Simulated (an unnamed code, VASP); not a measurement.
# PtSe2: VASP beside the unnamed code, part 2 of 2

Aim: how closely do two programs agree when they are given the same cell, functional and k mesh? Of the first pair: The structure shown is the start of the unnamed-code relaxation below; VASP solves that cell, so the two are compared at the walk's first step.

VASP 6.6.1 and the unnamed code.

So far. Step 4 (Comparison): The forces differ by 1.2 meV/Å r.m.s., which is 0.2 % of the r.m.s. force of 0.787 eV/Å (both taken over all components). Where the cell holds vacuum, a pressure given here is an average over it and none of the material.

### Step 5. VASP: zone-centre phonons, PBE, pair 2

Level of this step: PBE; plane waves and PAW (Pt, Se) (VASP).

Second derivatives magnify differences that forces hide, and they need a tight electronic threshold.

INCAR

```
SYSTEM = PtSe2
PREC = Accurate
ENCUT = 500
EDIFF = 1E-08
NELM = 120
ISMEAR = 0
SIGMA = 0.01
LREAL = .FALSE.
ALGO = Normal
GGA = PE
NBANDS = 17
LASPH = .TRUE.
LORBIT = 11
LWAVE = .FALSE.
LCHARG = .FALSE.
ISIF = 2
LDIPOL = .TRUE.
IDIPOL = 3
DIPOL = 0.5 0.5 0.334
LVHAR = .TRUE.
IBRION = 8
GGA_COMPAT = .FALSE.
EFERMI = MIDGAP
NELMDL = -8
KPAR = 2
```

POSCAR

```
PtSe2
1.0
    3.6357108129      0.0000000000      0.0000000000
   -1.8178554064      3.1486179248      0.0000000000
    0.0000000000      0.0000000000     29.9272000000
Pt Se
1 2
Direct
    0.0000000000      0.0000000000      0.3341441899
    0.3333333333      0.6666666667      0.3799938873
    0.6666666667      0.3333333333      0.2882944925
```

KPOINTS

```
Automatic mesh
0
Gamma
9 9 1
0 0 0
```

PAW data sets: Pt and Se (PBE family, release 64).

Started as:

```
$ mpirun -np 2 vasp_std
```

Numbers of over 12 decimals in the logs are rounded to 6 here.

Output:

```text
[... set-up lines as in an earlier step ...]
 entering main loop
       N       E                     dE             d eps       ncg     rms          rms(c)
DAV:   1     0.175166691567E+03    0.17517E+03   -0.68220E+03   408   0.885E+02
DAV:   2     0.413241734914E+01   -0.17103E+03   -0.16139E+03   692   0.162E+02
DAV:   3    -0.147866126265E+02   -0.18919E+02   -0.18779E+02   511   0.684E+01
DAV:   4    -0.150719491991E+02   -0.28534E+00   -0.28499E+00   564   0.100E+01
[...]
DAV:  32    -0.142320559629E+02   -0.13936E-06   -0.22909E-09   376   0.204E-04    0.216E-04
DAV:  33    -0.142320559817E+02   -0.18785E-07    0.53157E-10   425   0.818E-05    0.106E-04
DAV:  34    -0.142320559915E+02   -0.98473E-08    0.41451E-10   386   0.934E-05
   1 F= -.14232056E+02 E0= -.14232056E+02  d E =0.000000E+00
 Linear response reoptimize wavefunctions to high precision
DAV:   1    -0.142320559965E+02   -0.49299E-08    0.70571E-10   387   0.306E-05
DAV:   2    -0.142320559964E+02    0.86402E-10    0.74629E-10   411   0.589E-06
 Linear response DOF=           4
 Linear response progress:
[...]
RMM:  12    -0.744658656409E-01   -0.13889E-07   -0.61285E-09  2507   0.936E-06    0.252E-06
RMM:  13    -0.744658779026E-01   -0.12262E-07   -0.33853E-09  2465   0.882E-06    0.500E-07
RMM:  14    -0.744658776990E-01    0.20357E-09   -0.27893E-10  2091   0.580E-06    0.280E-07
 first order change of Fermi-energy   0.28485E-03
 force on displaced ion       2 direction 1 :  -8.494  -0.000  -0.000
 Linear response progress:
  Degree of freedom:   4/  4
       N       E                     dE             d eps       ncg     rms          rms(c)
RMM:   1    -0.126523337337E+00   -0.12652E+00    0.12306E-02  1103   0.161E+00
RMM:   2    -0.113647977390E+00    0.12875E-01   -0.49730E-03   718   0.420E-01    0.265E-01
RMM:   3    -0.112654685852E+00    0.99329E-03   -0.18485E-02   752   0.482E-01    0.275E-01
RMM:   4    -0.108915671428E+00    0.37390E-02   -0.27487E-03   715   0.215E-01    0.940E-02
[...]
RMM:  23    -0.109293794183E+00   -0.65667E-07    0.23051E-09   661   0.676E-06    0.270E-07
RMM:  24    -0.109293810668E+00   -0.16485E-07   -0.20207E-09   599   0.637E-06    0.147E-07
RMM:  25    -0.109293813700E+00   -0.30317E-08   -0.74166E-09   575   0.607E-06    0.667E-08
 first order change of Fermi-energy   0.30140E+00
 force on displaced ion       2 direction 3 :  -0.000   0.000 -10.300
 Linear response finished
```

Hardware: 2 MPI ranks of Intel Xeon 6975P-C (Granite Rapids), shared host.

Parts of OUTCAR (step 5):

```text
  Total        2.0943615      2.0943615     -0.0122875      0.0000000      0.0000000      0.0000000
  in kB        9.7946032      9.7946032     -0.0574646      0.0000000      0.0000000      0.0000000
  external PRESSURE =       6.5105806 kB  Pullay stress =       0.0000000 kB

 POSITION                                       TOTAL-FORCE (eV/Angst)
 -----------------------------------------------------------------------------------
      0.00000      0.00000     10.00000        -0.000000      0.000000      0.000000
     -0.00000      2.09908     11.37215         0.000000      0.000000      0.000495
      1.81786      1.04954      8.62785        -0.000000      0.000000     -0.000495
 -----------------------------------------------------------------------------------
    total drift:                               -0.000000     -0.000000     -0.000033

[... 2 further parts left out ...]
```

Energies printed during the response cycles are not total energies of the cell.

### Step 6. The unnamed code: zone-centre phonons, PBE, pair 2

The same cell, functional and mesh now go to the unnamed code, which takes its cutoff from its data sets.

The cell is taken from a series of runs on this material, whose earlier steps may have relaxed, scaled, displaced or heated it; both programs get it as it stands.

input.yaml

```yaml
crystal:
  lattice:
    - [3.6357108129, 0.0, 0.0]
    - [-1.8178554064, 3.1486179248, 0.0]
    - [0.0, 0.0, 29.9272]
  atoms:
    - { symbol: Pt, position: [0.0, 0.0, 0.3341441899] }
    - { symbol: Se, position: [0.3333333333, 0.6666666667, 0.3799938873] }
    - { symbol: Se, position: [0.6666666667, 0.3333333333, 0.2882944925] }
  periodic: [true, true, false]
kpoints:
  mp_grid: { grid: [9, 9, 1] }
hamiltonian:
  xc: pbe
  pseudopotentials: { kind: paw, paw: { folder: soft_1 } }
scf:
  occupations: { method: fixed }
output:
  eigenvalues: true
phonons:
  method: dfpt
```

Started as:

```
$ dft run input.yaml --threads 4 --pin off --max-ram 16384MiB --backend cpu --events-out ev --progress --plain --runs-dir out
```

Output:

```text
[...]
ASR residual: 2.359e-4 → 0.000e0 eV/Å²; symmetrization residual: 5.456e-5 eV/Å²
  The last average, over the group as it would stand without the narrowing to the FFT grids, took up to 1.290e-6 eV/Å² of the zone centre's force constants
  ASR residual per site (eV/Å²): 2.36e-4 9.71e-5 9.46e-5
  Γ frequencies (cm⁻¹): 0.00 0.00 0.00 172.66 172.66 202.56 224.87 227.17 227.17
  non-analytic LO–TO correction: not included (Born effective charges unavailable; polar crystals: no LO–TO splitting at Γ)
[key lines of the parts left out:]
SCF converged after 11 iterations
Free energy (F): -23464.006594 eV
Fermi energy:    -5.466906 eV
```

It took 48 s on 4 threads of Arm Neoverse V2, shared host; peak memory 1.3 GiB.

### Step 7. Side by side

What differs besides the data sets and the points named for the pairs above, as far as they apply: fixed occupations in the unnamed code, narrow Gaussian smearing in VASP; the data sets hold 50 valence electrons in the unnamed code (on its PAW soft_1 files) and 22 in VASP; the cutoff is 420 eV in the unnamed code and 500 eV in VASP. Total energies have different zeros and are not compared.

The two programs side by side:

```
                  quantity  unnamed  VASP  difference
optical mode 1 to 2 (cm⁻¹)   172.7  172.8     -0.08 %
     optical mode 3 (cm⁻¹)   202.6  203.2     -0.31 %
     optical mode 4 (cm⁻¹)   224.9  226.6     -0.78 %
optical mode 5 to 6 (cm⁻¹)   227.2  227.7     -0.23 %
```

Modes are paired by rising frequency, not by their patterns, so a pair may set unlike modes beside each other; they are those without the splitting of longitudinal modes. Where the cell holds vacuum, a pressure given here is an average over it and none of the material.

### Step 8. The unnamed code: zone-centre phonons, PBE, pair 3

Second derivatives magnify differences that forces hide, and they need a tight electronic threshold.

The cell is taken from a series of runs on this material, whose earlier steps may have relaxed, scaled, displaced or heated it; both programs get it as it stands.

input.yaml, the sections that differ from step 6:

```yaml
crystal:
  lattice:
    - [3.6731923677, 0.0, 0.0]
    - [-1.8365961838, 3.1810779034, 0.0]
    - [0.0, 0.0, 29.9272]
  atoms:
    - { symbol: Pt, position: [0.0, 0.0, 0.3341441899] }
    - { symbol: Se, position: [0.3333333333, 0.6666666667, 0.3792630686] }
    - { symbol: Se, position: [0.6666666667, 0.3333333333, 0.2890253112] }
  periodic: [true, true, false]
# kpoints, hamiltonian, scf, output, phonons: as in step 6
```

Output:

```text
[...]
Crystal: 3 atoms, lattice volume = 349.691 Å³
Basis set: ecut = 420 eV, 6809 PW (Γ), exchange–correlation on 50×50×432 points (8 copies of the dense FFT grid, shifted against one another)
Bands: 30, of which v1, the nominal top of the filled ones, is band 25 counted from 1 (24 counted from 0)
Symmetry: 12 space group operations
[...]
k-point 24: bands = [... 21 lower, -7.7722, -7.3388, -6.9202, -5.9241, -4.1815, -3.3877, 0.4681 (0.4681°), 0.9977, ... 1 higher]
  ° read free of the cell's end (the report's vacuum.weakly_bound_levels)
[...]
ASR residual: 1.683e-4 → 0.000e0 eV/Å²; symmetrization residual: 5.721e-5 eV/Å²
[...]
ASR residual per site (eV/Å²): 1.68e-4 1.18e-4 1.20e-4
  Γ frequencies (cm⁻¹): 0.00 0.00 0.00 172.12 172.12 200.88 223.34 223.34 224.31
[...]
[key lines of the parts left out:]
SCF converged after 10 iterations
Free energy (F): -23464.042696 eV
Fermi energy:    -5.561695 eV
```

It took 48 s on 4 threads of Arm Neoverse V2, shared host; peak memory 1.3 GiB.

### Step 9. VASP: zone-centre phonons, PBE, pair 3

The same cell, functional and mesh now go to VASP, with its own data sets.

INCAR is that of step 5.

POSCAR

```
PtSe2
1.0
    3.6731923677      0.0000000000      0.0000000000
   -1.8365961838      3.1810779034      0.0000000000
    0.0000000000      0.0000000000     29.9272000000
Pt Se
1 2
Direct
    0.0000000000      0.0000000000      0.3341441899
    0.3333333333      0.6666666667      0.3792630686
    0.6666666667      0.3333333333      0.2890253112
```

KPOINTS is that of step 5.

Started as:

```
$ mpirun -np 2 vasp_std
```

Output:

```text
[... set-up lines as in an earlier step ...]
 entering main loop
       N       E                     dE             d eps       ncg     rms          rms(c)
DAV:   1     0.171994074738E+03    0.17199E+03   -0.65371E+03   408   0.869E+02
DAV:   2     0.465873143140E+01   -0.16734E+03   -0.15758E+03   673   0.157E+02
DAV:   3    -0.148389199702E+02   -0.19498E+02   -0.19389E+02   520   0.688E+01
DAV:   4    -0.151113117216E+02   -0.27239E+00   -0.27197E+00   563   0.984E+00
[...]
DAV:  31    -0.142680396249E+02   -0.43300E-07    0.53312E-10   421   0.512E-05    0.880E-05
DAV:  32    -0.142680396415E+02   -0.16540E-07    0.64651E-10   411   0.565E-05    0.103E-05
DAV:  33    -0.142680396463E+02   -0.48153E-08    0.77134E-10   389   0.225E-05
   1 F= -.14268040E+02 E0= -.14268040E+02  d E =0.000000E+00
 Linear response reoptimize wavefunctions to high precision
DAV:   1    -0.142680396488E+02   -0.25207E-08    0.77600E-10   399   0.122E-05
DAV:   2    -0.142680396490E+02   -0.13733E-09    0.78867E-10   429   0.312E-06
[...]
RMM:  12    -0.747829301683E-01   -0.14556E-07   -0.93146E-09  2490   0.932E-06    0.257E-06
RMM:  13    -0.747829425870E-01   -0.12419E-07   -0.83052E-09  2445   0.903E-06    0.482E-07
RMM:  14    -0.747829424816E-01    0.10536E-09   -0.73958E-09  1874   0.528E-06    0.266E-07
 first order change of Fermi-energy   0.38922E-01
 force on displaced ion       2 direction 1 :  -8.327  -0.000  -0.000
 Linear response progress:
  Degree of freedom:   4/  4
       N       E                     dE             d eps       ncg     rms          rms(c)
RMM:   1    -0.123842956817E+00   -0.12384E+00    0.20158E-02  1087   0.159E+00
RMM:   2    -0.112514681363E+00    0.11328E-01   -0.47527E-03   714   0.417E-01    0.256E-01
RMM:   3    -0.111136936752E+00    0.13777E-02   -0.16436E-02   749   0.464E-01    0.256E-01
RMM:   4    -0.108077247555E+00    0.30597E-02   -0.24853E-03   713   0.200E-01    0.908E-02
[...]
RMM:  23    -0.108430385328E+00   -0.76148E-07   -0.10923E-09   666   0.722E-06    0.389E-07
RMM:  24    -0.108430400096E+00   -0.14768E-07   -0.29931E-09   561   0.559E-06    0.209E-07
RMM:  25    -0.108430406351E+00   -0.62554E-08   -0.11409E-08   533   0.527E-06    0.978E-08
 first order change of Fermi-energy   0.30938E+00
 force on displaced ion       2 direction 3 :  -0.000   0.000 -10.154
 Linear response finished
```

From OUTCAR (step 9):

```text
  Total        1.3858662      1.3858662     -0.0139798      0.0000000      0.0000000     -0.0000000
  in kB        6.3496212      6.3496212     -0.0640512      0.0000000      0.0000000     -0.0000000
  external PRESSURE =       4.2117304 kB  Pullay stress =       0.0000000 kB

 POSITION                                       TOTAL-FORCE (eV/Angst)
 -----------------------------------------------------------------------------------
      0.00000      0.00000     10.00000         0.000000     -0.000000      0.000000
     -0.00000      2.12072     11.35028         0.000000     -0.000000     -0.000210
      1.83660      1.06036      8.64972        -0.000000      0.000000      0.000210
 -----------------------------------------------------------------------------------
    total drift:                               -0.000000      0.000000     -0.000046

[... 1 part as in an earlier step ...]

[... 1 further part left out ...]
```

### Step 10. Comparison

What differs besides the data sets and the points named for the pairs above, as far as they apply: the data sets hold 50 valence electrons in the unnamed code (on its PAW soft_1 files) and 22 in VASP. Total energies have different zeros and are not compared.

Compared:

| quantity | unnamed code | VASP | difference |
| --- | --- | --- | --- |
| optical mode 1 to 2 (cm⁻¹) | 172.1 | 172.3 | -0.08 % |
| optical mode 3 (cm⁻¹) | 200.9 | 201.4 | -0.27 % |
| optical mode 4 to 5 (cm⁻¹) | 223.3 | 223.9 | -0.24 % |
| optical mode 6 (cm⁻¹) | 224.3 | 225.9 | -0.72 % |

Modes are paired by rising frequency, not by their patterns, so a pair may set unlike modes beside each other; they are those without the splitting of longitudinal modes. Where the cell holds vacuum, a pressure given here is an average over it and none of the material.

### Step 11. Outcome

| Item | Value |
| --- | --- |
| r.m.s. force difference (single point, PBE, start cell) | 0.16 % of the r.m.s. force |
| r.m.s. difference of the optical zone-centre modes, each program's sorted by frequency (zone-centre phonons, PBE, pair 2) | 0.83 cm⁻¹ |
| difference in optical mode 4 (zone-centre phonons, PBE, pair 2) | -0.8 % |
| r.m.s. difference of the optical zone-centre modes, each program's sorted by frequency (zone-centre phonons, PBE, pair 3) | 0.77 cm⁻¹ |
| difference in optical mode 6 (zone-centre phonons, PBE, pair 3) | -0.7 % |

**Reading.** The r.m.s. force difference is 0.16 % of the r.m.s. force (single point, PBE, start cell), within the 3 % picked in this series as the mark of a large difference. The data sets hold unlike numbers of valence electrons (50 in the unnamed code and 22 in VASP), so part of the differences may come from the potentials. Among the rows given in per cent, the largest difference of the zone-centre phonons, PBE, pair 2 pair is in optical mode 4, -0.8 %. Among the rows given in per cent, the largest difference of the zone-centre phonons, PBE, pair 3 pair is in optical mode 6, -0.7 %. 5 further pairs of this series are not shown here. How closely two codes agree says nothing of how well the functional describes the real material.

### A fault in the set-up: the dipole correction in a response run

The input of VASP's phonon run in step 5 combines linear response (IBRION = 8) with the dipole correction (LDIPOL). VASP doesn't warn of that, but in this version the combination can spoil the modes that move atoms along the normal.

The rerun leaves the dipole correction out. Changes to INCAR:

```diff
-LDIPOL = .TRUE.
-IDIPOL = 3
-DIPOL = 0.5 0.5 0.334
-LVHAR = .TRUE.
-KPAR = 2
+KPAR = 4
```

KPAR shares the k points among the ranks. Before and after:

| run | LDIPOL |
| --- | --- |
| first run | on |
| rerun | off |
| finite displacements | on |

The modes in cm⁻¹, with imaginary ones negative and each column sorted, so that a row need not be the same vibration throughout:

| no. | first run | rerun | finite displacements | unnamed code, unchanged |
| --- | --- | --- | --- | --- |
| 1 | -5.7 | 0.0 | 0.0 | 0.0 |
| 2 | 0.0 | 0.0 | 0.0 | 0.0 |
| 3 | 0.0 | 0.0 | 0.0 | 0.0 |
| 4 | 172.8 | 172.8 | 172.8 | 172.7 |
| 5 | 172.8 | 172.8 | 172.8 | 172.7 |
| 6 | 203.2 | 202.9 | 202.9 | 202.6 |
| 7 | 226.6 | 225.4 | 225.5 | 224.9 |
| 8 | 227.7 | 227.7 | 227.7 | 227.2 |
| 9 | 227.7 | 227.7 | 227.7 | 227.2 |

Finite displacements (IBRION = 6) are an independent check, and do work with the dipole correction. Row by row, the rerun and that check differ by at most 0.1 cm⁻¹. The first run was on 2 MPI ranks of Intel Xeon 6975P-C (Granite Rapids), shared host. The new runs used another build of VASP 6.6.1, on 4 MPI ranks of AMD EPYC (Zen 5) in a virtual machine, shared host.

Other runs of this study shared this setting, and were rerun too (modes are numbered from the lowest):

| run | quantity | first | rerun |
| --- | --- | --- | --- |
| PBE phonon run, first cell vector 3.673 Å (step 9) | mode 1 (cm⁻¹) | -5.2 | -0.1 |
|  | mode 9 (cm⁻¹) | 225.9 | 224.9 |

Row by row, the first run and the rerun differ most at no. 1 (-5.7 against 0.0 cm⁻¹). Row by row, the rerun and the unnamed code differ by at most 0.6 cm⁻¹. These values supersede the first ones. Other numbers and conclusions above still rest on the first settings, and may be off too.

[Lines on the potential files, build, host, timing and source positions are cut from VASP's logs without a mark.]

[Logs are printed without paths, hosts, clocks, repeated set-up lines and the standing remarks that a program may print on its own settings, such as how far it seeks lower states.]

[Hosts, paths, dates, database ids (printed as entryN), source tags and the programs' standing remarks are cut or masked in the printed files.]

[VASP runs that did not converge can be left out without a line of their own.]
